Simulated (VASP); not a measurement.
# Cd (Fm-3m) in VASP: a series of runs

The runs below take Cd through single point, relaxation of cell and atoms, with LDA.

All numbers are computed with VASP 6.6.1; they aren't measurements. Logs are shortened: lines on timing, memory, paths and dates and some standing lists are left out, and cuts for length are marked.

## Step 1: The cell of the first run

Symmetry: Fm-3m, No. 225, cubic system. Conventional cell: a = 4.317 Å, b = 4.317 Å, c = 4.317 Å, α = 90.00°, β = 90.00°, γ = 90.00°. Within 4.0 Å of Cd (site symmetry m-3m) lie 12 Cd at 3.05 Å.

This isn't the form of Cd at room conditions, which is hcp.

## Step 2: Single point, LDA

The input, INCAR:

```
SYSTEM = Cd
PREC     = Accurate       ! precision mode
ENCUT    = 500            ! plane-wave cutoff, eV
EDIFF    = 1E-6           ! SCF threshold, eV
ISMEAR   = -1             ! smearing method
SIGMA    = 0.05           ! smearing width, eV
LREAL    = .False.        ! projectors in reciprocal space
LASPH    = .True.         ! aspherical terms in the spheres
NELM     = 120            ! most SCF steps
ALGO     = Normal         ! electronic algorithm
ISIF     = 2              ! what is computed and relaxed
LWAVE    = .False.        ! write WAVECAR
LCHARG   = .False.        ! write CHGCAR
NBANDS   = 32             ! bands
GGA_COMPAT= .False.
```

The input, KPOINTS:

```
Automatic mesh
0
Gamma
  4 4 4
  0 0 0
```

The input, POSCAR:

```
Cd
1.0
    4.3171166809      0.0000000000      0.0000000000
    0.0000000000      4.3171166809      0.0000000000
    0.0000000000      0.0000000000      4.3171166809
Cd
4
Direct
    0.0000000000      0.0000000000      0.0000000000
    0.0000000000      0.5000000000      0.5000000000
    0.5000000000      0.0000000000      0.5000000000
    0.5000000000      0.5000000000      0.0000000000
```

Potentials or basis: VASP PAW LDA potentials, release 64 (Cd).

Started as:

```console
cat potpaw_LDA.64/Cd/POTCAR > POTCAR
mpirun -np 1 vasp_std > vasp.out
```

OUTCAR:

```text
SYSTEM = Cd
   PREC = Accurate
   ENCUT = 500
   EDIFF = 1E-6
   ISMEAR = -1
   LREAL = .False.
   LASPH = .True.
   NELM = 120
   ISIF = 2

 ion  position               nearest neighbor table
   1  0.000  0.000  0.000-   2 3.05   3 3.05   4 3.05   2 3.05   3 3.05   2 3.05   4 3.05   2 3.05
                             3 3.05   4 3.05   3 3.05   4 3.05
   2  0.000  0.500  0.500-   1 3.05   3 3.05   4 3.05   1 3.05   4 3.05   1 3.05   3 3.05   1 3.05
                             3 3.05   4 3.05   4 3.05   3 3.05
   3  0.500  0.000  0.500-   1 3.05   2 3.05   4 3.05   1 3.05   4 3.05   2 3.05   4 3.05   4 3.05
                             1 3.05   2 3.05   1 3.05   2 3.05
   4  0.500  0.500  0.000-   1 3.05   2 3.05   3 3.05   2 3.05   3 3.05   1 3.05   3 3.05   3 3.05
                             1 3.05   2 3.05   2 3.05   1 3.05

  LATTYP: Found a simple cubic cell.
 ALAT       =     4.3171166809

  Lattice vectors:

 A1 = (   4.3171166809,   0.0000000000,   0.0000000000)
 A2 = (   0.0000000000,   4.3171166809,   0.0000000000)
 A3 = (   0.0000000000,   0.0000000000,   4.3171166809)

Analysis of symmetry for initial positions (statically):
=====================================================================
 Subroutine PRICEL returns following result:

  LATTYP: Found a face centered cubic cell.
 ALAT       =     4.3171166809

  Lattice vectors:

 A1 = (   2.1585583404,  -2.1585583404,   0.0000000000)
 A2 = (   2.1585583404,   0.0000000000,   2.1585583404)
 A3 = (   0.0000000000,  -2.1585583404,   2.1585583405)

   4 primitive cells build up your supercell.

 Routine SETGRP: Setting up the symmetry group for a
 simple cubic supercell.

 Subroutine GETGRP returns: Found 48 space group operations
 (whereof 48 operations were pure point group operations)
 out of a pool of 48 trial point group operations.

The static configuration has the point symmetry O_h .

Analysis of symmetry for dynamics (positions and initial velocities):
=====================================================================
 Subroutine PRICEL returns following result:

  LATTYP: Found a face centered cubic cell.
 ALAT       =     4.3171166809

  Lattice vectors:

 A1 = (   2.1585583404,  -2.1585583404,   0.0000000000)
 A2 = (   2.1585583404,   0.0000000000,   2.1585583404)
 A3 = (   0.0000000000,  -2.1585583404,   2.1585583405)

   4 primitive cells build up your supercell.

 Routine SETGRP: Setting up the symmetry group for a
 simple cubic supercell.

 Subroutine GETGRP returns: Found 48 space group operations
 (whereof 48 operations were pure point group operations)
 out of a pool of 48 trial point group operations.

The dynamic configuration has the point symmetry O_h .

 Subroutine INISYM returns: Found 48 space group operations
 (whereof 48 operations are pure point group operations),
 and found     4 'primitive' translations

----------------------------------------------------------------------------------------

                                     Primitive cell

  volume of cell :      20.1151

  direct lattice vectors                    reciprocal lattice vectors
     2.158558340 -2.158558340  0.000000000     0.231636084 -0.231636084 -0.231636084
     2.158558340  0.000000000  2.158558340     0.231636084  0.231636084  0.231636084
     0.000000000 -2.158558340  2.158558340    -0.231636084 -0.231636084  0.231636084

  length of vectors
     3.052662480  3.052662480  3.052662480     0.401205465  0.401205465  0.401205465

  position of ions in fractional coordinates (direct lattice)
     0.000000000  0.000000000  0.000000000

  ion indices of the primitive-cell ions
   primitive index   ion index
                 1           1

----------------------------------------------------------------------------------------

 KPOINTS: Automatic mesh

Automatic generation of k-mesh.
 Grid dimensions read from file:
 generate k-points for:    4    4    4

 Generating k-lattice:

  Cartesian coordinates                     Fractional coordinates (reciprocal lattice)
     0.057909021  0.000000000  0.000000000     0.250000000  0.000000000  0.000000000
     0.000000000  0.057909021  0.000000000     0.000000000  0.250000000  0.000000000
     0.000000000  0.000000000  0.057909021     0.000000000  0.000000000  0.250000000

  Length of vectors
     0.057909021  0.057909021  0.057909021

  Shift w.r.t. Gamma in fractional coordinates (k-lattice)
     0.000000000  0.000000000  0.000000000

 Subroutine IBZKPT returns following result:
 ===========================================

 Found     10 irreducible k-points:

 Following reciprocal coordinates:
            Coordinates               Weight
  0.000000  0.000000  0.000000      1.000000
  0.250000  0.000000  0.000000      6.000000
  0.500000  0.000000  0.000000      3.000000
  0.250000  0.250000  0.000000     12.000000
  0.500000  0.250000  0.000000     12.000000
  0.500000  0.500000  0.000000      3.000000
  0.250000  0.250000  0.250000      8.000000
  0.500000  0.250000  0.250000     12.000000
  0.500000  0.500000  0.250000      6.000000
  0.500000  0.500000  0.500000      1.000000
   k-points           NKPTS =     10   k-points in BZ     NKDIM =     10   number of bands    NBANDS=     32
   number of dos      NEDOS =    301   number of ions     NIONS =      4
   total plane-waves  NPLWV =  32768
   dimension x,y,z NGX =    32 NGY =   32 NGZ =   32
   dimension x,y,z NGXF=    64 NGYF=   64 NGZF=   64
   ions per type =               4
   NGX,Y,Z   is equivalent  to a cutoff of  12.32, 12.32, 12.32 a.u.
   NGXF,Y,Z  is equivalent  to a cutoff of  24.65, 24.65, 24.65 a.u.
 SYSTEM =  Cd
   PREC   = accura    normal or accurate (medium, high low for compatibility)
   ISTART =      0    job   : 0-new  1-cont  2-samecut
   ICHARG =      2    charge: 1-file 2-atom 10-const
   ISPIN  =      1    spin polarized calculation?
   LNONCOLLINEAR =      F non collinear calculations
   LSORBIT =      F    spin-orbit coupling
   LASPH  =      T    aspherical Exc in radial PAW
   ENCUT  =  500.0 eV  36.75 Ry    6.06 a.u.   7.87  7.87  7.87*2*pi/ulx,y,z
   NELM   =    120;   NELMIN=  2; NELMDL= -5     # of ELM steps
   EDIFF  = 0.1E-05   stopping-criterion for ELM
   LREAL  =      F    real-space projection
   EDIFFG = 0.1E-04   stopping-criterion for IOM
   NSW    =      0    number of steps for IOM
   IBRION =     -1    ionic relax: 0-MD 1-quasi-New 2-CG
   NFREE  =      0    steps in history (QN), initial steepest desc. (CG)
   ISIF   =      2    stress and relaxation
   ISYM   =      2    0-nonsym 1-usesym 2-fastsym
   POTIM  = 0.5000    time-step for ionic-motion
   TEBEG  =    0.0;   TEEND  =   0.0 temperature during run
   PSTRESS=    0.0 pullay stress
   NELECT =      48.0000    total number of electrons
   NUPDOWN=      -1.0000    fix difference up-down
   EMIN   =  10.00;   EMAX   =-10.00  energy-range for DOS
   EFERMI =   0.00;   METHOD = LEGACY
   ISMEAR =    -1;   SIGMA  =   0.05  broadening in eV -4-tet -1-fermi 0-gaus
   EFERMI_NEDOS =   21; number of points for ismear=-14 and -15
   IALGO  =     38    algorithm
   IMIX   =      4    mixing-type and parameters
     AMIX     =   0.40;   BMIX     =  1.00
     AMIX_MAG =   1.60;   BMIX_MAG =  1.00
  volume/ion in A,a.u.               =      20.12       135.74
  Fermi-wavevector in a.u.,A,eV,Ry     =   1.378145  2.604316 25.841308  1.899283
  Thomas-Fermi vector in A             =   2.503233
   LORBIT       =      0    0 simple, 1 ext, 2 COOP (PROOUT), +10 PAW based schemes
   GGA     = CA    functional components
   LHFCALC =     F    Hartree Fock is set to
   AEXX    =    0.0000 exact exchange contribution
   IVDW    =     0    specifies the selected vdW correction
   LEPSILON=     F    determine dielectric tensor
   LRPA    =     F    only Hartree local field effects (RPA)
 non-spin polarized calculation
  energy-cutoff  :      500.00
  volume of cell :       80.46
 maximum number of plane-waves:      2064
 NGX is ok and might be reduce to    32
   NGX = 15   NGY = 15   NGZ = 15

 number of electron      47.9999966 magnetization

 Free energy of the ion-electron system (eV)
  ---------------------------------------------------
  ext. energy  EPLUGINS =         0.00000000
  ---------------------------------------------------
  free energy    TOTEN  =        -6.15619712 eV

  energy without entropy =       -6.14741061  energy(sigma->0) =       -6.15180387

 E-fermi :   3.0078     XC(G=0): -11.7622

 val. band max:        2.6594899230   @ k =   0.5000   0.2500   0.2500
 cond. band min:       3.0875698396   @ k =   0.2500   0.0000   0.0000
 fundamental gap:      0.4280799165
 Fermi energy:         3.0077739067

 k-point     1 :       0.0000    0.0000    0.0000
  band No.  band energies     occupation
      1      -6.8642      2.00000
      2      -6.8642      2.00000
      3      -6.8642      2.00000
      4      -6.7996      2.00000
      5      -6.7996      2.00000
      6      -6.7996      2.00000
[... 24 lines left out ...]
     31      10.2195      0.00000
     32      10.2195      0.00000

 k-point     2 :       0.2500    0.0000    0.0000
  band No.  band energies     occupation
      1      -6.7556      2.00000
      2      -6.6643      2.00000
      3      -6.6643      2.00000
      4      -6.6240      2.00000
      5      -6.6240      2.00000
      6      -6.6232      2.00000
[... 24 lines left out ...]
     31       8.7985      0.00000
     32      11.0413      0.00000
[... 243 lines left out ...]
     31      12.7371      0.00000
     32      12.7371      0.00000

 k-point    10 :       0.5000    0.5000    0.5000
  band No.  band energies     occupation
      1      -6.7288      2.00000
      2      -6.7288      2.00000
      3      -6.7288      2.00000
      4      -6.7288      2.00000
      5      -6.0839      2.00000
      6      -6.0839      2.00000
[... 24 lines left out ...]
     31      16.3887      0.00000
     32      16.3887      0.00000

------------------------ aborting loop because EDIFF is reached ----------------------------------------

  FORCE on cell =-STRESS in cart. coord.  units (eV):
  Direction    XX          YY          ZZ          XY          YZ          ZX
  --------------------------------------------------------------------------------------
  -------------------------------------------------------------------------------------
  Total        0.3221193      0.3221193      0.3221193     -0.0000000      0.0000000     -0.0000000
  in kB        6.4142516      6.4142516      6.4142516     -0.0000000      0.0000000     -0.0000000
  external PRESSURE =       6.4142516 kB  Pullay stress =       0.0000000 kB

 VOLUME and BASIS-vectors are now :
 -----------------------------------------------------------------------------
  energy-cutoff  :      500.00
  volume of cell :       80.46
      direct lattice vectors                 reciprocal lattice vectors
     4.317116681  0.000000000  0.000000000     0.231636084  0.000000000  0.000000000
     0.000000000  4.317116681  0.000000000     0.000000000  0.231636084  0.000000000
     0.000000000  0.000000000  4.317116681     0.000000000  0.000000000  0.231636084

 POSITION                                       TOTAL-FORCE (eV/Angst)
 -----------------------------------------------------------------------------------
      0.00000      0.00000      0.00000         0.000000      0.000000     -0.000000
      0.00000      2.15856      2.15856        -0.000000     -0.000000      0.000000
      2.15856      0.00000      2.15856        -0.000000     -0.000000      0.000000
      2.15856      2.15856      0.00000        -0.000000      0.000000      0.000000
 -----------------------------------------------------------------------------------
    total drift:                                0.000000     -0.000000     -0.000000

  FREE ENERGIE OF THE ION-ELECTRON SYSTEM (eV)
  ---------------------------------------------------
  free  energy   TOTEN  =        -6.1561971220 eV

  energy  without entropy=       -6.1474106141  energy(sigma->0) =       -6.15180387
```

Wall time 20 s (1 thread of Intel Xeon 8259CL, shared host); peak memory 0.15 GiB.

Results:

```yaml
Free_energy: -6.1562 eV
Pressure: 0.6 GPa
Band_gap_on_the_k_mesh: zero (bands 24 and 25 overlap by 3.34 eV)
```

Caveat: the k points lie up to 0.36 Å⁻¹ apart, too coarse for converged energies and pressures of a metal.

## Step 3: Relaxation of cell and atoms, LDA

This run uses another cell than the first one, of 21.59 Å³/atom.

The input, INCAR:

```
PREC     = Accurate       # precision mode
ENCUT    = 500            # plane-wave cutoff, eV
EDIFF    = 1E-7           # SCF threshold, eV
ISMEAR   = -1             # smearing method
SIGMA    = 0.05           # smearing width, eV
LREAL    = False          # projectors in reciprocal space
LASPH    = True           # aspherical terms in the spheres
NELM     = 120            # most SCF steps
ALGO     = Normal         # electronic algorithm
ISIF     = 3              # what is computed and relaxed
LWAVE    = False          # write WAVECAR
LCHARG   = False          # write CHGCAR
GGA      = CA             # functional
IBRION   = 2              # ionic algorithm
NSW      = 60             # ionic steps
EDIFFG   = -0.01          # ionic threshold
GGA_COMPAT= False        
NELMIN   = 4
```

The input, KPOINTS:

```
Automatic mesh
0
Gamma
  4 4 4
```

The input, POSCAR:

```
Cd
1.0
    4.4200000000      0.0000000000      0.0000000000
    0.0000000000      4.4200000000      0.0000000000
    0.0000000000      0.0000000000      4.4200000000
Cd
4
Direct
    0.0000000000      0.0000000000      0.0000000000
    0.0000000000      0.5000000000      0.5000000000
    0.5000000000      0.0000000000      0.5000000000
    0.5000000000      0.5000000000      0.0000000000
```

Potentials or basis: VASP PAW LDA potentials, release 64 (Cd).

Started as:

```console
cat potpaw_LDA.64/Cd/POTCAR > POTCAR
mpirun -np 1 vasp_std > vasp.out
```

Run time: 47 s. Hardware: 1 thread of Intel Xeon 8259CL, shared host; peak memory 0.16 GiB.

It converged, with:

| Quantity | Value |
| --- | --- |
| Free energy | -6.1578 eV |
| Relaxed volume | 20.29 Å³/atom |
| Relaxed cell | a = 4.329 Å, b = 4.329 Å, c = 4.329 Å, α = 90.00°, β = 90.00°, γ = 90.00° |
| Space group after relaxing (to 0.1 Å) | Fm-3m (No. 225) |
| Energy gained by relaxing | 16.7 meV/atom |
| Ionic steps | 3 |
| Pressure after relaxing | 0.0 GPa |

The path:
| step | energy change (eV) | largest force (eV/Å) | pressure (GPa) | volume (Å³) |
| --- | --- | --- | --- | --- |
| 1 | 0.0000 | 0.0000 | -3.86 | 86.35 |
| 2 | -0.0630 | 0.0000 | 1.08 | 80.01 |
| 3 | -0.0669 | 0.0000 | 0.01 | 81.15 |

Final structure:
```cif
data_structure
_symmetry_space_group_name_H-M 'P 1'
_symmetry_Int_Tables_number 1
_cell_length_a 4.3293
_cell_length_b 4.3293
_cell_length_c 4.3293
_cell_angle_alpha 90.000
_cell_angle_beta 90.000
_cell_angle_gamma 90.000
_cell_volume 81.15
loop_
_atom_site_label
_atom_site_type_symbol
_atom_site_fract_x
_atom_site_fract_y
_atom_site_fract_z
_atom_site_occupancy
Cd1 Cd 0.00000 0.00000 0.00000 1
Cd2 Cd 0.00000 0.50000 0.50000 1
Cd3 Cd 0.50000 0.00000 0.50000 1
Cd4 Cd 0.50000 0.50000 0.00000 1
```

Levels at points of the mesh, in eV from the Fermi level:
```csv
k point,band 22,band 23,band 24,band 25,band 26,band 27
"(0.00, 0.00, 0.00)",-0.83,-0.83,-0.83,1.83,1.83,1.83
"(0.50, 0.00, 0.00)",-6.69,2.31,2.31,2.31,2.31,2.46
"(0.50, 0.50, 0.00)",-4.07,-4.07,-4.07,5.00,5.00,5.00
"(0.50, 0.50, 0.50)",-2.43,-2.43,-2.43,-1.04,-1.04,-1.04
```

Caveat: the highest band isn't always empty, so the run may have too few bands.

The gap in the log of VASP goes by the Fermi energy; the results here count the filled bands.

Refining the calculation:

There is a warning in the output of one of the VASP runs behind these results (Cd, LDA, 4×4×4 mesh):

```
Your highest band is occupied at some k-points! Unless you are
performing a calculation for an insulator or semiconductor, without
unoccupied bands, you have included TOO FEW BANDS!! Please increase
the parameter NBANDS in file INCAR to ensure that the highest band
is unoccupied at all k-points. It is always recommended to include
a few unoccupied bands to accelerate the convergence of
molecular-dynamics runs (even for insulators or semiconductors),
since the presence of unoccupied bands improves wavefunction
prediction and helps to suppress 'band-crossings'.
```

With 28 bands the highest one wasn't always empty. A run without an empty band can't tell whether further states should be occupied, and if they should, its results are off.

So the calculation was run again with this line in the INCAR, and nothing else changed:

```
NBANDS = 40
```

The warning no longer appears.

|  | first run | second run |
| --- | --- | --- |
| energy per atom, σ → 0 (eV) | -1.5384 | -1.5384 |
| relaxed volume per atom (Å³) | 20.29 | 20.29 |
| relaxed length of the first cell vector (Å) | 4.329 | 4.329 |

Here the values hardly move, which could only be known by checking.

Both runs used VASP 6.6.1, the later one in a build with local bug fixes. The second took 19 s on one core of an Intel Xeon 6975P-C, on a shared host.
